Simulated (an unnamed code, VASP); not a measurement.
# TiO2: VASP beside the unnamed code, part 2 of 3

Aim: how closely do two programs agree when they are given the same cell, functional and k mesh? The cell is taken from a series of runs on this material, whose earlier steps may have relaxed, scaled, displaced or heated it; both programs get it as it stands.

VASP 6.6.1 and the unnamed code.

So far: Starting point; the unnamed code: zone-centre phonons, PBE, pair 1.

## (3) VASP: zone-centre phonons, PBE, pair 1

Level of this step: PBE, no spin polarisation; plane waves and PAW (Ti_sv, O) (VASP).

The same cell, functional and mesh now go to VASP, with its own data sets.

Lines of VASP's logs that name or quote its potential files are left out.

File INCAR:

```
SYSTEM = TiO2
PREC = Accurate
ENCUT = 600
EDIFF = 1E-08
NELM = 120
ISMEAR = 0
SIGMA = 0.01
LREAL = .FALSE.
ALGO = Normal
GGA = PE
NBANDS = 18
LASPH = .TRUE.
LORBIT = 11
LWAVE = .FALSE.
LCHARG = .FALSE.
ISIF = 2
LDIPOL = .TRUE.
IDIPOL = 3
DIPOL = 0.5 0.5 0.353
LVHAR = .TRUE.
IBRION = 8
GGA_COMPAT = .FALSE.
EFERMI = MIDGAP
NELMDL = -8
KPAR = 2
```

File POSCAR:

```
TiO2
1.0
    2.9892727574      0.0000000000      0.0000000000
   -1.4946363787      2.7182254542      0.0000000000
    0.0000000000      0.0000000000     28.3080000000
Ti O
1 2
Direct
    0.0000000000      0.0000000000      0.3532570298
    0.3341179710      0.6682359420      0.3862883987
    0.6658820290      0.3317640580      0.3202256609
```

File KPOINTS:

```
Automatic mesh
0
Gamma
9 9 1
0 0 0
```

Potentials, in the order of the species: Ti_sv and O (PBE family, release 64).

The run is started by

```console
mpirun -np 2 vasp_std
```

Numbers of over 12 decimals in the logs are rounded to 6 here.

The log of the run:

```text
[banner, memory and clock lines left out]
running    2 mpi-ranks, on    1 nodes
 distrk:  each k-point on    1 cores,    2 groups
 distr:  one band on    1 cores,    1 groups

 POSCAR found type information on POSCAR TiO
 POSCAR found :  2 types and       3 ions
 LDA part: xc-table for (Slater+PW92), standard interpolation
 POSCAR, INCAR and KPOINTS ok, starting setup
 FFT: planning ... GRIDC
 FFT: planning ... GRID_SOFT
 FFT: planning ... GRID
 WAVECAR not read
 entering main loop
       N       E                     dE             d eps       ncg     rms          rms(c)
DAV:   1     0.235611187960E+03    0.23561E+03   -0.12143E+04  1100   0.116E+03
DAV:   2     0.315397896740E+01   -0.23246E+03   -0.22501E+03  1286   0.296E+02
DAV:   3    -0.336908021678E+02   -0.36845E+02   -0.36721E+02  1370   0.123E+02
DAV:   4    -0.351201310415E+02   -0.14293E+01   -0.14271E+01  1316   0.238E+01
DAV:   5    -0.352007006774E+02   -0.80570E-01   -0.80559E-01  1404   0.421E+00
DAV:   6    -0.352016561067E+02   -0.95543E-03   -0.95539E-03  1302   0.528E-01
DAV:   7    -0.352016916633E+02   -0.35557E-04   -0.35556E-04  1390   0.818E-02
DAV:   8    -0.352016918918E+02   -0.22850E-06   -0.22846E-06  1316   0.832E-03    0.212E+01
DAV:   9    -0.272532139710E+02    0.79485E+01   -0.54776E+01  1172   0.796E+01    0.102E+01
DAV:  10    -0.267106645824E+02    0.54255E+00   -0.15197E+01  1204   0.345E+01    0.663E+00
DAV:  11    -0.264233597484E+02    0.28730E+00   -0.15028E+00  1018   0.139E+01    0.193E+00
DAV:  12    -0.264763752379E+02   -0.53015E-01   -0.29421E-01  1340   0.483E+00    0.218E+00
DAV:  13    -0.264312437138E+02    0.45132E-01   -0.11980E-01  1062   0.363E+00    0.984E-01
DAV:  14    -0.264204229627E+02    0.10821E-01   -0.53540E-02  1278   0.258E+00    0.151E-01
[...]
DAV:  24    -0.264208539223E+02   -0.17543E-04   -0.11679E-06  1098   0.766E-03    0.116E-03
DAV:  25    -0.264208595164E+02   -0.55941E-05   -0.21015E-07  1230   0.357E-03    0.979E-04
DAV:  26    -0.264208624911E+02   -0.29747E-05   -0.22432E-07  1330   0.330E-03    0.534E-04
DAV:  27    -0.264208630896E+02   -0.59850E-06   -0.24619E-08   922   0.155E-03    0.167E-04
DAV:  28    -0.264208634495E+02   -0.35991E-06   -0.36007E-09   700   0.370E-04    0.102E-04
DAV:  29    -0.264208634936E+02   -0.44036E-07   -0.86087E-10   764   0.350E-04    0.235E-05
DAV:  30    -0.264208635191E+02   -0.25517E-07   -0.50751E-11   666   0.145E-04    0.222E-05
DAV:  31    -0.264208635247E+02   -0.55729E-08    0.16754E-10   676   0.853E-05
   1 F= -.26420864E+02 E0= -.26420864E+02  d E =0.000000E+00
 Linear response reoptimize wavefunctions to high precision
DAV:   1    -0.264208635311E+02   -0.64565E-08    0.22253E-10   710   0.587E-05
DAV:   2    -0.264208635312E+02   -0.83674E-10    0.23875E-10   612   0.217E-05
 Linear response DOF=           6
 Linear response progress:
  Degree of freedom:   1/  6
       N       E                     dE             d eps       ncg     rms          rms(c)
RMM:   1    -0.706213308747E+00   -0.70621E+00    0.79553E+00   917   0.128E+02
RMM:   2    -0.686651022911E+00    0.19562E-01   -0.14030E-01  1516   0.356E+00    0.264E-01
RMM:   3    -0.684350692347E+00    0.23003E-02   -0.26507E-02  1789   0.963E-01    0.139E-01
RMM:   4    -0.683435092207E+00    0.91560E-03   -0.15859E-02  1918   0.505E-01    0.275E-02
RMM:   5    -0.684231884252E+00   -0.79679E-03   -0.29075E-03  2084   0.201E-01    0.247E-02
RMM:   6    -0.685206618916E+00   -0.97473E-03   -0.34226E-04  1927   0.832E-02    0.102E-02
RMM:   7    -0.685579705390E+00   -0.37309E-03   -0.11826E-04  1953   0.471E-02    0.714E-03
RMM:   8    -0.685463350044E+00    0.11636E-03   -0.50269E-05  2061   0.255E-02    0.231E-03
RMM:   9    -0.685335729737E+00    0.12762E-03   -0.23938E-05  2086   0.156E-02    0.204E-03
RMM:  10    -0.685405524876E+00   -0.69795E-04   -0.12056E-05  2024   0.952E-03    0.305E-04
RMM:  11    -0.685420176512E+00   -0.14652E-04   -0.84089E-06  2232   0.590E-03    0.256E-04
RMM:  12    -0.685429872794E+00   -0.96963E-05   -0.84918E-06  2221   0.358E-03    0.461E-04
RMM:  13    -0.685423172012E+00    0.67008E-05   -0.45771E-06  2125   0.240E-03    0.253E-04
[...]
RMM:   9    -0.972446279672E+00   -0.23056E-03   -0.41225E-05  1883   0.308E-02    0.315E-03
RMM:  10    -0.972701555104E+00   -0.25528E-03   -0.45036E-05  1880   0.245E-02    0.246E-03
RMM:  11    -0.972753579140E+00   -0.52024E-04   -0.21441E-05  1985   0.133E-02    0.132E-03
RMM:  12    -0.972788375656E+00   -0.34797E-04   -0.21444E-05  1924   0.991E-03    0.102E-03
RMM:  13    -0.972783534812E+00    0.48408E-05   -0.12332E-05  1981   0.671E-03    0.440E-04
RMM:  14    -0.972777787067E+00    0.57477E-05   -0.21510E-05  2028   0.452E-03    0.305E-04
RMM:  15    -0.972770766470E+00    0.70206E-05   -0.11070E-05  2067   0.309E-03    0.131E-04
RMM:  16    -0.972753066889E+00    0.17700E-04   -0.78321E-06  2050   0.227E-03    0.576E-05
RMM:  17    -0.972746819912E+00    0.62470E-05   -0.59788E-06  2120   0.163E-03    0.594E-05
RMM:  18    -0.972741847308E+00    0.49726E-05   -0.63352E-06  2037   0.125E-03    0.298E-05
RMM:  19    -0.972741106642E+00    0.74067E-06   -0.67957E-06  2125   0.961E-04    0.129E-05
RMM:  20    -0.972741117710E+00   -0.11067E-07   -0.61218E-06  2147   0.744E-04    0.764E-06
[...]
RMM:  35    -0.972741986125E+00    0.43695E-08   -0.60543E-07  1899   0.686E-05    0.167E-05
RMM:  36    -0.972741992174E+00   -0.60491E-08   -0.64476E-07  1829   0.612E-05    0.176E-05
RMM:  37    -0.972741988550E+00    0.36245E-08   -0.48756E-07  1863   0.550E-05    0.186E-05
 first order change of Fermi-energy   0.26150E+00
 force on displaced ion       1 direction 3 :   0.000   1.915 -58.632
 Linear response progress:
  Degree of freedom:   4/  6
       N       E                     dE             d eps       ncg     rms          rms(c)
RMM:   1    -0.371958892870E+00   -0.37196E+00    0.16669E-01  3399   0.399E+00
RMM:   2    -0.357254618895E+00    0.14704E-01   -0.16147E-02  2800   0.994E-01    0.174E-01
RMM:   3    -0.359355113243E+00   -0.21005E-02   -0.43591E-03  3241   0.341E-01    0.958E-02
[... 4 lines left out ...]
RMM:   8    -0.361570362522E+00    0.15617E-04   -0.73085E-06  3618   0.128E-02    0.996E-04
RMM:   9    -0.361586781721E+00   -0.16419E-04   -0.29727E-06  3628   0.718E-03    0.381E-04
RMM:  10    -0.361588026314E+00   -0.12446E-05   -0.28531E-07  3781   0.401E-03    0.116E-04
RMM:  11    -0.361587742005E+00    0.28431E-06   -0.33798E-06  3787   0.228E-03    0.558E-05
RMM:  12    -0.361587125070E+00    0.61693E-06   -0.79946E-07  3787   0.135E-03    0.574E-05
RMM:  13    -0.361586999444E+00    0.12563E-06   -0.12810E-06  3809   0.775E-04    0.223E-05
RMM:  14    -0.361587013000E+00   -0.13556E-07   -0.33295E-07  3795   0.462E-04    0.112E-05
RMM:  15    -0.361586896544E+00    0.11646E-06   -0.27623E-07  3761   0.277E-04    0.135E-05
RMM:  16    -0.361586870824E+00    0.25720E-07   -0.58117E-09  3738   0.175E-04    0.735E-06
RMM:  17    -0.361586870325E+00    0.49868E-09   -0.71435E-08  3769   0.111E-04    0.465E-06
 first order change of Fermi-energy  -0.68007E-03
 force on displaced ion       2 direction 1 :  -6.878   0.002  -0.003
 Linear response progress:
  Degree of freedom:   5/  6
       N       E                     dE             d eps       ncg     rms          rms(c)
RMM:   1    -0.372146938128E+00   -0.37215E+00    0.16727E-01  2056   0.390E+00
RMM:   2    -0.357832005163E+00    0.14315E-01   -0.15238E-02  1725   0.954E-01    0.170E-01
RMM:   3    -0.359801249039E+00   -0.19692E-02   -0.40497E-03  1974   0.329E-01    0.943E-02
[... 12 lines left out ...]
RMM:  16    -0.361945713932E+00    0.26900E-07   -0.25519E-07  2238   0.255E-04    0.873E-06
RMM:  17    -0.361945682197E+00    0.31735E-07   -0.16488E-07  2304   0.157E-04    0.444E-06
RMM:  18    -0.361945684314E+00   -0.21166E-08   -0.27397E-08  2268   0.103E-04    0.280E-06
 first order change of Fermi-energy   0.31403E+00
 force on displaced ion       2 direction 2 :   0.000  -5.644   1.134
 Linear response progress:
  Degree of freedom:   6/  6
       N       E                     dE             d eps       ncg     rms          rms(c)
RMM:   1    -0.422263539344E+00   -0.42226E+00    0.51309E-02  1897   0.467E+00
RMM:   2    -0.388743621456E+00    0.33520E-01   -0.20126E-02  1776   0.106E+00    0.308E-01
RMM:   3    -0.389579613042E+00   -0.83599E-03   -0.77837E-03  1788   0.525E-01    0.213E-01
RMM:   4    -0.389423322751E+00    0.15629E-03   -0.18993E-03  1803   0.292E-01    0.945E-02
RMM:   5    -0.390350729773E+00   -0.92741E-03   -0.80894E-04  1993   0.163E-01    0.222E-02
RMM:   6    -0.390304702918E+00    0.46027E-04   -0.24429E-04  2134   0.841E-02    0.132E-02
RMM:   7    -0.390329645882E+00   -0.24943E-04   -0.58243E-05  2222   0.442E-02    0.117E-02
RMM:   8    -0.390336891644E+00   -0.72458E-05   -0.17570E-06  2282   0.227E-02    0.159E-02
RMM:   9    -0.390335350821E+00    0.15408E-05   -0.51039E-06  1987   0.209E-02    0.690E-03
RMM:  10    -0.390353660398E+00   -0.18310E-04   -0.13716E-06  2048   0.104E-02    0.338E-03
RMM:  11    -0.390372547618E+00   -0.18887E-04    0.44527E-07  2033   0.790E-03    0.707E-04
RMM:  12    -0.390379648611E+00   -0.71010E-05    0.27830E-06  2071   0.533E-03    0.167E-03
RMM:  13    -0.390374849877E+00    0.47987E-05    0.50225E-07  2148   0.269E-03    0.109E-03
RMM:  14    -0.390372614944E+00    0.22349E-05    0.88907E-08  2172   0.186E-03    0.502E-04
[...]
RMM:  26    -0.390362863308E+00   -0.39284E-07    0.19331E-07  2112   0.389E-05    0.566E-07
RMM:  27    -0.390362871571E+00   -0.82640E-08    0.38976E-07  2153   0.355E-05    0.364E-07
RMM:  28    -0.390362880445E+00   -0.88739E-08    0.34428E-07  2133   0.340E-05    0.261E-07
RMM:  29    -0.390362883833E+00   -0.33880E-08    0.35863E-07  2082   0.334E-05    0.133E-07
RMM:  30    -0.390362882389E+00    0.14441E-08    0.14464E-07  1958   0.329E-05    0.160E-07
RMM:  31    -0.390362886987E+00   -0.45979E-08    0.40342E-07  1961   0.328E-05    0.125E-07
RMM:  32    -0.390362885104E+00    0.18833E-08    0.25605E-07  1863   0.326E-05    0.104E-07
RMM:  33    -0.390362886821E+00   -0.17171E-08    0.56393E-07  1841   0.326E-05    0.634E-08
 first order change of Fermi-energy  -0.18448E+01
 force on displaced ion       2 direction 3 :  -0.000   1.351  -6.591
 Linear response finished
```

OUTCAR, selected parts (step 3):

```text
ion  position               nearest neighbor table
   1  0.000  0.000  0.353-   3 1.98   3 1.98   2 1.98   2 1.98   3 2.04   2 2.04
   2  0.334  0.668  0.386-   1 1.98   1 1.98   1 2.04
   3  0.666  0.332  0.320-   1 1.98   1 1.98   1 2.04

  LATTYP: Found a base centered orthorhombic cell.
 ALAT       =     2.9892727574
 B/A-ratio  =     1.8186533480
 C/A-ratio  =     9.4698618351

 Subroutine GETGRP returns: Found  4 space group operations
 (whereof  2 operations were pure point group operations)

The static configuration has the point symmetry C_1h.
 The point group associated with its full space group is C_2h.

 Found     25 irreducible k-points:

   k-points           NKPTS =     25   k-points in BZ     NKDIM =     25   number of bands    NBANDS=     18

   dimension x,y,z NGX =    24 NGY =   28 NGZ =  240
   dimension x,y,z NGXF=    48 NGYF=   56 NGZF=  480

   ENCUT  =  600.0 eV  44.10 Ry    6.64 a.u.   5.97  6.20 56.54*2*pi/ulx,y,z

   NELECT =      24.0000    total number of electrons

 k-points in reciprocal lattice and weights: Automatic mesh
   0.00000000  0.00000000  0.00000000       0.012
   0.11111111  0.00000000  0.00000000       0.049
   0.22222222 -0.00000000  0.00000000       0.049
   0.33333333  0.00000000  0.00000000       0.049
   0.44444444 -0.00000000  0.00000000       0.049
   0.00000000  0.11111111  0.00000000       0.025
   0.11111111  0.11111111  0.00000000       0.049
   0.22222222  0.11111111  0.00000000       0.049
   0.33333333  0.11111111  0.00000000       0.049
[...]
0.00000000  0.44444444  0.00000000       0.025
   0.11111111  0.44444444  0.00000000       0.025

 dipolmoment           0.000000      0.000000     -0.000000 electrons x Angstroem

 average (electrostatic) potential at core
       1 -87.1167       2 -79.9801       3 -79.9801

  Total       -0.7204951     -3.3456210      0.0069236      0.0000000     -0.0238248      0.0000000
  in kB       -5.0185866    -23.3038203      0.0482260      0.0000000     -0.1659509      0.0000000
  external PRESSURE =      -9.4247270 kB  Pullay stress =       0.0000000 kB

  energy-cutoff  :      600.00
  volume of cell :      230.02
      direct lattice vectors                 reciprocal lattice vectors
     2.989272757  0.000000000  0.000000000     0.334529526  0.183943535  0.000000000
    -1.494636379  2.718225454  0.000000000     0.000000000  0.367887071  0.000000000
     0.000000000  0.000000000 28.308000000     0.000000000  0.000000000  0.035325703

 POSITION                                       TOTAL-FORCE (eV/Angst)
 -----------------------------------------------------------------------------------
      0.00000      0.00000     10.00000         0.000000      0.000000      0.000000
     -0.00000      1.81642     10.93505        -0.000000     -0.012645      0.048243
      1.49464      0.90181      9.06495         0.000000      0.012645     -0.048243
 -----------------------------------------------------------------------------------
    total drift:                               -0.000000     -0.000001     -0.000022

 Eigenvectors and eigenvalues of the dynamical matrix
 ----------------------------------------------------

   1 f  =   18.854810 THz   118.468264 2PiTHz  628.928757 cm-1    77.977193 meV
             X         Y         Z           dx          dy          dz
      0.000000  0.000000 10.000000    -0.000000   -0.047324    0.938472
     -0.000000  1.816416 10.935052    -0.000000    0.040727   -0.238446
      1.494636  0.901810  9.064948     0.000000    0.040727   -0.238446

   2 f  =   16.692920 THz   104.884708 2PiTHz  556.815868 cm-1    69.036338 meV
             X         Y         Z           dx          dy          dz
      0.000000  0.000000 10.000000     0.000000   -0.000000    0.000000
     -0.000000  1.816416 10.935052     0.000000   -0.104756    0.699304
      1.494636  0.901810  9.064948    -0.000000    0.104756   -0.699304

   3 f  =   14.491315 THz    91.051619 2PiTHz  483.378247 cm-1    59.931238 meV
             X         Y         Z           dx          dy          dz
      0.000000  0.000000 10.000000    -0.000000   -0.000000   -0.000000
     -0.000000  1.816416 10.935052    -0.707107   -0.000000    0.000000
      1.494636  0.901810  9.064948     0.707107    0.000000   -0.000000

   4 f  =   13.555667 THz    85.172766 2PiTHz  452.168370 cm-1    56.061708 meV
             X         Y         Z           dx          dy          dz
      0.000000  0.000000 10.000000     0.000000   -0.000000    0.000000
     -0.000000  1.816416 10.935052    -0.000000    0.699304    0.104756
      1.494636  0.901810  9.064948    -0.000000   -0.699304   -0.104756

   5 f  =    0.371637 THz     2.335063 2PiTHz   12.396470 cm-1     1.536966 meV
             X         Y         Z           dx          dy          dz
      0.000000  0.000000 10.000000    -0.395084    0.000000   -0.000000
     -0.000000  1.816416 10.935052     0.649580    0.000000   -0.000000
      1.494636  0.901810  9.064948     0.649580    0.000000   -0.000000

   6 f  =    0.014153 THz     0.088928 2PiTHz    0.472103 cm-1     0.058533 meV
             X         Y         Z           dx          dy          dz
      0.000000  0.000000 10.000000    -0.000000   -0.772233    0.000122
     -0.000000  1.816416 10.935052    -0.000000   -0.449253    0.000139
      1.494636  0.901810  9.064948    -0.000000   -0.449253    0.000139

   7 f/i=    0.106533 THz     0.669368 2PiTHz    3.553566 cm-1     0.440586 meV
             X         Y         Z           dx          dy          dz
      0.000000  0.000000 10.000000     0.918645   -0.000000   -0.000000
     -0.000000  1.816416 10.935052     0.279366   -0.000000   -0.000000
      1.494636  0.901810  9.064948     0.279366   -0.000000   -0.000000

   8 f/i=    4.447109 THz    27.942011 2PiTHz  148.339594 cm-1    18.391757 meV
             X         Y         Z           dx          dy          dz
      0.000000  0.000000 10.000000    -0.000000   -0.620119   -0.138071
     -0.000000  1.816416 10.935052    -0.000000    0.532914   -0.119149
      1.494636  0.901810  9.064948    -0.000000    0.532914   -0.119149

   9 f/i=   11.582173 THz    72.772940 2PiTHz  386.339709 cm-1    47.899998 meV
             X         Y         Z           dx          dy          dz
      0.000000  0.000000 10.000000    -0.000000    0.129880   -0.316554
     -0.000000  1.816416 10.935052    -0.000000   -0.111872   -0.654940
      1.494636  0.901810  9.064948    -0.000000   -0.111872   -0.654940

 ELASTIC MODULI CONTR FROM IONIC RELAXATION (kBar)
 Direction    XX          YY          ZZ          XY          YZ          ZX
 --------------------------------------------------------------------------------
 XX        -136.1783   -129.6398   -185.8580     -0.0000     10.4465      0.0000
 YY        -129.6398   -132.3281   -176.0041     -0.0000     43.3548      0.0000
 ZZ        -185.8580   -176.0041   -253.7584     -0.0000     10.7717      0.0000
 XY          -0.0000     -0.0000     -0.0000     -0.2335      0.0000      6.5955
 YZ          10.4465     43.3548     10.7717      0.0000   -126.0383     -0.0000
 ZX           0.0000      0.0000      0.0000      6.5955     -0.0000   -186.3313
 --------------------------------------------------------------------------------

 vacuum level on the upper side and lower side of the slab         1.696         1.696
```

This run has no spin polarisation, so a moment on Ti, if there is one, isn't seen. The gap is read on the k-mesh alone, so it is an upper bound where the band edges lie off the mesh. Energies printed during the response cycles are not total energies of the cell.

## (4) Side by side

Known differences besides the potentials themselves: fixed occupations in the unnamed code, narrow Gaussian smearing in VASP; the unnamed code cuts the interaction across the vacuum, VASP repeats the sheet with a dipole correction (LDIPOL); the cutoff is 420 eV in the unnamed code and 600 eV in VASP. Total energies have different zeros and are not compared.

Both answers:

```
                                              quantity  unnamed   VASP  difference
optical mode 1 (imaginary, printed as negative) (cm⁻¹)  -183.6  -386.3      +202.7
optical mode 2 (imaginary, printed as negative) (cm⁻¹)   -74.3  -148.3       +74.1
                                 optical mode 3 (cm⁻¹)   448.6   452.2     -0.79 %
                                 optical mode 4 (cm⁻¹)   479.5   483.4     -0.81 %
                                 optical mode 5 (cm⁻¹)   555.5   556.8     -0.23 %
                                 optical mode 6 (cm⁻¹)   588.7   628.9     -6.39 %
```

Modes are paired by rising frequency, not by their patterns, so a pair may set unlike modes beside each other; they are those without the splitting of longitudinal modes. Where the cell holds vacuum, a pressure given here is an average over it and none of the material.

## Correction: the dipole correction in a response run

The input of VASP's phonon run in step 3 combines linear response (IBRION = 8) with the dipole correction (LDIPOL). VASP doesn't warn of that, but in this version the combination can spoil the modes that move atoms along the normal. The modes show it: a free slab can be moved in any direction at no cost, so three of them must be zero, yet only two lie within 10 cm⁻¹ of zero.

The rerun leaves the dipole correction out. Changes to INCAR:

```diff
-LDIPOL = .TRUE.
-IDIPOL = 3
-DIPOL = 0.5 0.5 0.353
-LVHAR = .TRUE.
-KPAR = 2
+KPAR = 8
```

KPAR shares the k points among the ranks. The runs of the test:

| run | LDIPOL |
| --- | --- |
| first run | on |
| rerun | off |
| finite displacements | on |

The modes in cm⁻¹, with imaginary ones negative and each column sorted, so that a row need not be the same vibration throughout:

| no. | first run | rerun | finite displacements | unnamed code, unchanged |
| --- | --- | --- | --- | --- |
| 1 | -386.3 | -170.7 | -170.2 | -183.6 |
| 2 | -148.3 | -3.6 | -0.6 | -74.3 |
| 3 | -3.6 | -0.1 | -0.1 | 0.0 |
| 4 | 0.5 | 0.6 | 0.2 | 0.0 |
| 5 | 12.4 | 12.3 | 19.8 | 0.0 |
| 6 | 452.2 | 452.1 | 452.2 | 448.6 |
| 7 | 483.4 | 483.4 | 483.4 | 479.5 |
| 8 | 556.8 | 555.5 | 555.6 | 555.5 |
| 9 | 628.9 | 586.0 | 589.6 | 588.7 |

Finite displacements (IBRION = 6) are an independent check, and do work with the dipole correction. Row by row, the rerun and that check differ most at no. 5 (12.3 against 19.8 cm⁻¹). Where the two methods differ, the frequency stays in doubt. The first run was on 2 MPI ranks of Intel Xeon Platinum 8375C at 2.90GHz (Ice Lake), shared host. The new runs used another build of VASP 6.6.1, on 8 MPI ranks of AMD EPYC (Zen 3) in a virtual machine, shared host.

Row by row, the first run and the rerun differ most at no. 1 (-386.3 against -170.7 cm⁻¹), no. 2 (-148.3 against -3.6 cm⁻¹) and no. 9 (628.9 against 586.0 cm⁻¹). Row by row, the rerun and the unnamed code differ most at no. 1 (-170.7 against -183.6 cm⁻¹), no. 2 (-3.6 against -74.3 cm⁻¹) and no. 5 (12.3 against 0.0 cm⁻¹). The new values replace the first ones. The other numbers above are still those of the first settings.

(Continued in part 3 of 3.)

[Lines on the potential files, build, host, timing and source positions are cut from VASP's logs without a mark.]

[Logs are printed without paths, hosts, clocks, repeated set-up lines and the standing remarks that a program may print on its own settings, such as how far it seeks lower states.]

[Hosts, paths, dates, database ids (printed as entryN), source tags and the programs' standing remarks are cut or masked in the printed files.]

[VASP runs that did not converge can be left out without a line of their own.]
